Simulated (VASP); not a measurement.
Input of a VASP 6.6.1 run:

File INCAR:

```
SYSTEM = MgAl6N8
PREC     = Accurate       ! precision mode
ENCUT    = 520            ! plane-wave cutoff, eV
EDIFF    = 1E-6           ! SCF threshold, eV
ISMEAR   = -1             ! smearing method
SIGMA    = 0.05           ! smearing width, eV
LREAL    = Auto         
LASPH    = .True.         ! aspherical terms in the spheres
NELM     = 120            ! most SCF steps
ALGO     = Normal         ! electronic algorithm
ISIF     = 2              ! what is computed and relaxed
LWAVE    = .False.        ! write WAVECAR
LCHARG   = .False.        ! write CHGCAR
GGA      = PE             ! functional
NBANDS   = 47             ! bands
GGA_COMPAT= .False.
```

Contents of KPOINTS:

```
regular mesh
0
Gamma
  2 2 2
  0 0 0
```

Contents of POSCAR:

```
MgAl6N8
1.0
   -3.1100000000     -5.3866780000      0.0000000000
    4.6650000000     -2.6933390000      0.0000000000
    0.0000000000      0.0000000000      4.9800000000
Al N Mg
6 8 1
Direct
    0.4938878977      0.6756219425     -0.0021524096
    0.2370604909      0.1587852361     -0.0006154618
    0.2443804173      0.8243616501      0.5018793173
   -0.0000915209      0.6638800365      0.0001451807
    0.0042904439      0.3729020966      0.5398124498
    0.7601107763      0.8181647405      0.4978951807
    0.5006282409      0.7781322249      0.3489220884
    0.4746691943      0.3412652078      0.9791381526
    0.1206825455      0.1134235191      0.3568323293
    0.2420096450      0.8345674160      0.8694718876
    0.0051808183      0.6543872122      0.3701339357
    0.0065572963      0.3416450571      0.8880150602
    0.8927087172      0.1090778372      0.3644126506
    0.7506364804      0.8006292506      0.8614224900
    0.7398555999      0.1548672917     -0.0039871486
```

Potentials or basis: VASP PAW PBE potentials, release 64 (Al, N, Mg_sv).

The run is started by

```sh
$ cat potpaw_PBE.64/Al/POTCAR potpaw_PBE.64/N/POTCAR potpaw_PBE.64/Mg_sv/POTCAR > POTCAR
$ mpirun -np 1 vasp_std > vasp.out
```

**Question.** What does it give for the band gap on the k mesh?

**Answer.** Zero (band 34 reaches 5.00 eV, above the bottom of band 35 at 4.73 eV).

**Question.** Predict the largest force.

**Answer.** 0.120 eV/Å.

Forces in eV/Å, atoms in the order of the input:
```
Al  -0.010 -0.025  0.006
Al   0.014  0.014  0.010
Al   0.015  0.001 -0.009
Al   0.008  0.024  0.017
Al  -0.008 -0.018  0.002
Al   0.001 -0.009 -0.009
N   -0.009 -0.008 -0.001
N    0.027  0.007 -0.002
N   -0.059 -0.092 -0.015
N   -0.005 -0.009  0.017
N    0.003 -0.010 -0.006
N    0.005 -0.016 -0.003
N    0.039  0.112  0.019
N   -0.018  0.023 -0.022
Mg  -0.003  0.006 -0.005
```

Caveat: the k points lie up to 0.63 Å⁻¹ apart.

Follow-up:

There is a fault in the input of the VASP run above. ENCUT = 520 eV leaves little margin over the default cutoff (ENMAX) of the Mg_sv potential. An incomplete basis shows most in the stress, where it acts as a false pressure (Pulay stress), and so also in a relaxed cell. The usual choice for stresses is about 1.3 times the largest ENMAX.

The run was repeated with this line in the INCAR, all else as before:

```
ENCUT = 650
```

|  | first run | second run |
| --- | --- | --- |
| pressure (GPa) | 18.94 | 18.99 |
| largest force on an atom (eV/Å) | 0.120 | 0.120 |

Here the values hardly move, which could only be known by checking.

Both runs used VASP 6.6.1, the later one in a build with local bug fixes that don't change this comparison. The second took 121 s on one core of an Intel Xeon 6975P-C, on a shared host.
